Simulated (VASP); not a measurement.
# Si (R-3m) in VASP: dielectric tensor with r2SCAN

Aim: the dielectric tensor of Si with r2SCAN.

Program: VASP 6.6.1. These are calculated values, not measurements. Logs are shortened: lines on timing, memory, paths and dates and some standing lists are left out, and cuts for length are marked.

## (1) The cell of the first run

The structure is trigonal, space group R-3m (No. 166). Conventional cell: a = 4.004 Å, b = 4.004 Å, c = 9.291 Å, α = 90.00°, β = 90.00°, γ = 120.00°. Si (site symmetry 3m) has 4 Si at 2.36 to 2.43 Å within 3.1 Å.

## (2) Dielectric tensor, r2SCAN (epitaxial 111 strain +4.0%)

Input file INCAR:

```
SYSTEM = Si
PREC     = Accurate       ! precision mode
ENCUT    = 520            ! plane-wave cutoff, eV
EDIFF    = 1E-8           ! SCF threshold, eV
ISMEAR   = 0              ! smearing method
SIGMA    = 0.01           ! smearing width, eV
LREAL    = .False.        ! projectors in reciprocal space
LASPH    = .True.         ! aspherical terms in the spheres
NELM     = 80             ! most SCF steps
ALGO     = Normal         ! electronic algorithm
ISIF     = 2              ! what is computed and relaxed
LWAVE    = .False.        ! write WAVECAR
LCHARG   = .False.        ! write CHGCAR
METAGGA  = R2SCAN         ! meta-GGA
LMIXTAU  = .True.       
LCALCEPS = .True.
```

Input file KPOINTS:

```
regular mesh
0
Gamma
  6 6 6
  0 0 0
```

Input file POSCAR:

```
Si
1.0
   -0.0993604714      2.7316431801      2.7316431801
    2.7316431801     -0.0993604714      2.7316431801
    2.7316431801      2.7316431801     -0.0993604714
Si
2
Direct
   -0.0020481837     -0.0020481837     -0.0020481837
    0.2520481837      0.2520481837      0.2520481837
```

Potentials or basis: VASP PAW PBE potentials, release 64 (Si).

Launch:

```sh
$ cat potpaw_PBE.64/Si/POTCAR > POTCAR
$ mpirun -np 1 vasp_std > vasp.out
```

OUTCAR:

```text
SYSTEM = Si
   PREC = Accurate
   ENCUT = 520
   EDIFF = 1E-8
   ISMEAR = 0
   LREAL = .False.
   LASPH = .True.
   NELM = 80
   ISIF = 2
   METAGGA = R2SCAN

 ion  position               nearest neighbor table
   1  0.998  0.998  0.998-   2 2.36   2 2.43   2 2.43   2 2.43
   2  0.252  0.252  0.252-   1 2.36   1 2.43   1 2.43   1 2.43

  LATTYP: Found a trigonal (rhomboedric) cell.
 ALAT       =     3.8644044082
 COS(alpha) =     0.4633196166

  Lattice vectors:

 A1 = (  -0.0993604714,   2.7316431801,   2.7316431801)
 A2 = (   2.7316431801,  -0.0993604714,   2.7316431801)
 A3 = (   2.7316431801,   2.7316431801,  -0.0993604714)

Analysis of symmetry for initial positions (statically):
=====================================================================
 Subroutine PRICEL returns:
 Original cell was already a primitive cell.

 Routine SETGRP: Setting up the symmetry group for a
 trigonal (rhombohedral) supercell.

 Subroutine GETGRP returns: Found 12 space group operations
 (whereof  6 operations were pure point group operations)
 out of a pool of 12 trial point group operations.

The static configuration has the point symmetry C_3v.
 The point group associated with its full space group is D_3d.

Analysis of symmetry for dynamics (positions and initial velocities):
=====================================================================
 Subroutine PRICEL returns:
 Original cell was already a primitive cell.

 Routine SETGRP: Setting up the symmetry group for a
 trigonal (rhombohedral) supercell.

 Subroutine GETGRP returns: Found 12 space group operations
 (whereof  6 operations were pure point group operations)
 out of a pool of 12 trial point group operations.

The dynamic configuration has the point symmetry C_3v.
 The point group associated with its full space group is D_3d.

 Subroutine INISYM returns: Found 12 space group operations
 (whereof  6 operations are pure point group operations),
 and found     1 'primitive' translations

----------------------------------------------------------------------------------------

                                     Primitive cell

  volume of cell :      42.9896

  direct lattice vectors                    reciprocal lattice vectors
    -0.099360471  2.731643180  2.731643180    -0.173344207  0.179887411  0.179887411
     2.731643180 -0.099360471  2.731643180     0.179887411 -0.173344207  0.179887411
     2.731643180  2.731643180 -0.099360471     0.179887411  0.179887411 -0.173344207

  length of vectors
     3.864404408  3.864404408  3.864404408     0.307842777  0.307842777  0.307842777

  position of ions in fractional coordinates (direct lattice)
     0.997951816  0.997951816  0.997951816
     0.252048184  0.252048184  0.252048184

  ion indices of the primitive-cell ions
   primitive index   ion index
                 1           1
                 2           2

----------------------------------------------------------------------------------------

 KPOINTS: regular mesh

Automatic generation of k-mesh.
 Grid dimensions read from file:
 generate k-points for:    6    6    6

 Generating k-lattice:

  Cartesian coordinates                     Fractional coordinates (reciprocal lattice)
    -0.028890701  0.029981235  0.029981235     0.166666667  0.000000000  0.000000000
     0.029981235 -0.028890701  0.029981235     0.000000000  0.166666667  0.000000000
     0.029981235  0.029981235 -0.028890701     0.000000000  0.000000000  0.166666667

  Length of vectors
     0.051307129  0.051307129  0.051307129

  Shift w.r.t. Gamma in fractional coordinates (k-lattice)
     0.000000000  0.000000000  0.000000000

 Subroutine IBZKPT returns following result:
 ===========================================

 Found     32 irreducible k-points:

 Following reciprocal coordinates:
            Coordinates               Weight
  0.000000  0.000000  0.000000      1.000000
  0.166667  0.000000  0.000000      6.000000
[... 33 lines left out ...]
   ISTART =      0    job   : 0-new  1-cont  2-samecut
   ICHARG =      2    charge: 1-file 2-atom 10-const
   ISPIN  =      1    spin polarized calculation?
   LNONCOLLINEAR =      F non collinear calculations
   LSORBIT =      F    spin-orbit coupling
   LASPH  =      T    aspherical Exc in radial PAW
   ENCUT  =  520.0 eV  38.22 Ry    6.18 a.u.   7.19  7.19  7.19*2*pi/ulx,y,z
   NELM   =     80;   NELMIN=  2; NELMDL= -5     # of ELM steps
   EDIFF  = 0.1E-07   stopping-criterion for ELM
   LREAL  =      F    real-space projection
   EDIFFG = 0.1E-06   stopping-criterion for IOM
   NSW    =      0    number of steps for IOM
   IBRION =     -1    ionic relax: 0-MD 1-quasi-New 2-CG
   NFREE  =      0    steps in history (QN), initial steepest desc. (CG)
   ISIF   =      2    stress and relaxation
   ISYM   =      2    0-nonsym 1-usesym 2-fastsym
   POTIM  = 0.5000    time-step for ionic-motion
   TEBEG  =    0.0;   TEEND  =   0.0 temperature during run
   PSTRESS=    0.0 pullay stress
   NELECT =       8.0000    total number of electrons
   NUPDOWN=      -1.0000    fix difference up-down
   EMIN   =  10.00;   EMAX   =-10.00  energy-range for DOS
   EFERMI =   0.00;   METHOD = LEGACY
   ISMEAR =     0;   SIGMA  =   0.01  broadening in eV -4-tet -1-fermi 0-gaus
   EFERMI_NEDOS =   21; number of points for ismear=-14 and -15
   IALGO  =     38    algorithm
   IMIX   =      4    mixing-type and parameters
     AMIX     =   0.40;   BMIX     =  1.00
     AMIX_MAG =   1.60;   BMIX_MAG =  1.00
  volume/ion in A,a.u.               =      21.49       145.05
  Fermi-wavevector in a.u.,A,eV,Ry     =   0.934653  1.766238 11.885720  0.873576
  Thomas-Fermi vector in A             =   2.061480
   LORBIT       =      0    0 simple, 1 ext, 2 COOP (PROOUT), +10 PAW based schemes
   METAGGA = R2SCAN    functional components
   LHFCALC =     F    Hartree Fock is set to
   AEXX    =    0.0000 exact exchange contribution
   IVDW    =     0    specifies the selected vdW correction
   LEPSILON=     F    determine dielectric tensor
   LRPA    =     F    only Hartree local field effects (RPA)
   LRPA       =     F
 non-spin polarized calculation
 Gauss-broadening in eV      SIGMA  =   0.01
  energy-cutoff  :      520.00
  volume of cell :       42.99
 maximum number of plane-waves:      1175
 NGX is ok and might be reduce to    30
   NGX = 15   NGY = 15   NGZ = 15

 Total electronic dipole moment: p[elc]=(    -0.00000    -0.00000    -0.00000 ) |e| Angst

 Total electronic dipole moment: p[elc]=(     0.00000     0.00000     0.00000 ) |e| Angst

 number of electron       8.0000000 magnetization

 Free energy of the ion-electron system (eV)
  ---------------------------------------------------
  ext. energy  EPLUGINS =         0.00000000
  ---------------------------------------------------
  free energy    TOTEN  =       -17.43998924 eV

  energy without entropy =      -17.43998924  energy(sigma->0) =      -17.43998924

 E-fermi :   5.3681     XC(G=0):  -9.5727

 val. band max:        5.2943555888   @ k =   0.0000   0.0000   0.0000
 cond. band min:   10000.0000000000   @ k =   0.0000   0.0000   0.0000
 fundamental gap:   9994.7056444112
 Fermi energy:         5.3680964067

 k-point     1 :       0.0000    0.0000    0.0000
  band No.  band energies     occupation
      1      -6.9921      2.00000
      2       4.9248      2.00000
      3       4.9249      2.00000
      4       5.2944      2.00000
      5   10000.0000      0.00000
      6   10000.0000      0.00000
      7   10000.0000      0.00000
      8   10000.0000      0.00000
[... 243 lines left out ...]
 k-point    24 :      -0.3333    0.5000    0.1667
  band No.  band energies     occupation
      1      -2.9148      2.00000
      2      -2.6311      2.00000
      3       1.4114      2.00000
      4       1.6200      2.00000
      5   10000.0000      0.00000
      6   10000.0000      0.00000
      7   10000.0000      0.00000
      8   10000.0000      0.00000

 [... further k-points ...]

------------------------ aborting loop because EDIFF is reached ----------------------------------------

            Ionic dipole moment: p[ion]=(     5.36393     5.36393     5.36393 ) |e| Angst

 Total electronic dipole moment: p[elc]=(    -0.00072    -0.00072     0.02520 ) |e| Angst

 MACROSCOPIC STATIC DIELECTRIC TENSOR (including local field effects)
 ------------------------------------------------------
          11.607932    -0.304552    -0.304552
          -0.304552    11.607932    -0.304552
          -0.304552    -0.304552    11.607932
 ------------------------------------------------------

 PIEZOELECTRIC TENSOR (including local field effects) (e Angst)
          XX          YY          ZZ          XY          YZ          ZX
  --------------------------------------------------------------------------------
  x    -0.00000    -0.00000     0.00000     0.00000     0.00000     0.00000
  y     0.00000     0.00000     0.00000     0.00000    -0.00000     0.00000
  z     0.00000     0.00000    -0.00000    -0.00000     0.00000     0.00000

 PIEZOELECTRIC TENSOR (including local field effects) (C/m^2)
          XX          YY          ZZ          XY          YZ          ZX
  --------------------------------------------------------------------------------
  x    -0.00000    -0.00000     0.00000     0.00000     0.00000     0.00000
  y     0.00000     0.00000     0.00000     0.00000    -0.00000     0.00000
  z     0.00000     0.00000    -0.00000    -0.00000     0.00000     0.00000

 BORN EFFECTIVE CHARGES (including local field effects) (in |e|, cummulative output)
 ---------------------------------------------------------------------------------
 ion    1
    1     0.00000     0.00000    -0.00000
    2     0.00000     0.00000     0.00000
    3     0.00000     0.00000     0.00000
 ion    2
    1     0.00000    -0.00000     0.00000
    2    -0.00000    -0.00000    -0.00000
    3    -0.00000    -0.00000    -0.00000

  FORCE on cell =-STRESS in cart. coord.  units (eV):
  Direction    XX          YY          ZZ          XY          YZ          ZX
  --------------------------------------------------------------------------------------
  -------------------------------------------------------------------------------------
  Total       -1.4734751     -1.4734751     -1.4734751      0.7160487      0.7160487      0.7160487
  in kB      -54.9148444    -54.9148444    -54.9148444     26.6863724     26.6863724     26.6863724
  external PRESSURE =     -54.9148444 kB  Pullay stress =       0.0000000 kB

 VOLUME and BASIS-vectors are now :
 -----------------------------------------------------------------------------
  energy-cutoff  :      520.00
  volume of cell :       42.99
      direct lattice vectors                 reciprocal lattice vectors
    -0.099360471  2.731643180  2.731643180    -0.173344207  0.179887411  0.179887411
     2.731643180 -0.099360471  2.731643180     0.179887411 -0.173344207  0.179887411
     2.731643180  2.731643180 -0.099360471     0.179887411  0.179887411 -0.173344207

 POSITION                                       TOTAL-FORCE (eV/Angst)
 -----------------------------------------------------------------------------------
      5.35294      5.35294      5.35294         0.005310      0.005310      0.005310
      1.35197      1.35197      1.35197        -0.005310     -0.005310     -0.005310
 -----------------------------------------------------------------------------------
    total drift:                                0.000000     -0.000000     -0.000000

  FREE ENERGIE OF THE ION-ELECTRON SYSTEM (eV)
  ---------------------------------------------------
  free  energy   TOTEN  =       -17.4399892444 eV

  energy  without entropy=      -17.4399892444  energy(sigma->0) =      -17.43998924
```

Wall time 24 min (1 thread of Intel Xeon Platinum 8259CL at 2.50GHz (Skylake/Cascade Lake), shared host); peak memory 0.25 GiB.

What came out:

```
Band gap on the k mesh                  : 0.53 eV (least direct gap 2.24 eV)
Electronic dielectric tensor (diagonal) : 11.61
Born charges (mean of the diagonal)     : Si +0.00 e
```

Electronic dielectric tensor:
```
11.61 -0.30 -0.30
-0.30 11.61 -0.30
-0.30 -0.30 11.61
```

Born effective charge tensors (e):
atom 1, Si
```
0.00 0.00 0.00
0.00 0.00 0.00
0.00 0.00 0.00
```
atom 2, Si
```
0.00 0.00 0.00
0.00 0.00 0.00
0.00 0.00 0.00
```

Dipole moments of the cell (e·Å, modulo the quantum; the electronic one includes what the last applied field induces): ionic 5.364, 5.364, 5.364; electronic -0.001, -0.001, 0.025

Caveat: the cell differs from its parent crystal (epitaxial 111 strain +4.0%); the gap is small at this level, so the dielectric constant is sensitive to it; semilocal functionals underestimate gaps, and a narrow one can read as zero; the PAW data sets were made with another functional, which shifts forces and pressure a little. A k mesh can miss the band edges.

Where the log of VASP gives a gap of about 10000 eV, its empty bands hold a placeholder energy. The results here don't use that gap.

Checking the settings:

The output of the VASP run above holds a warning:

```
One or more components of EFIELD_PEAD are too large for comfort. In
all probability, you are too near to the onset of Zener tunneling.
Possible SOLUTIONS:
) Choose a smaller electric field.
) Use a less dense grid of k-points.
```

The finite field is too strong for this gap and k mesh. Near the onset of Zener tunnelling the polarised state is no longer stable, and the response needn't be linear. A weaker field also needs a tight EDIFF, as the signal shrinks with it.

The run was repeated with this line in the INCAR, all else as before:

```
EFIELD_PEAD = 0.002 0.002 0.002
```

The warning no longer appears.

|  | first run | second run |
| --- | --- | --- |
| electronic dielectric constant, mean of the diagonal | 11.61 | 11.67 |

Here the values hardly move, which could only be known by checking.

Both runs used VASP 6.6.1, the later one in a build with local bug fixes. The second took 291 s on one core of an Intel Xeon 6975P-C, on a shared host.
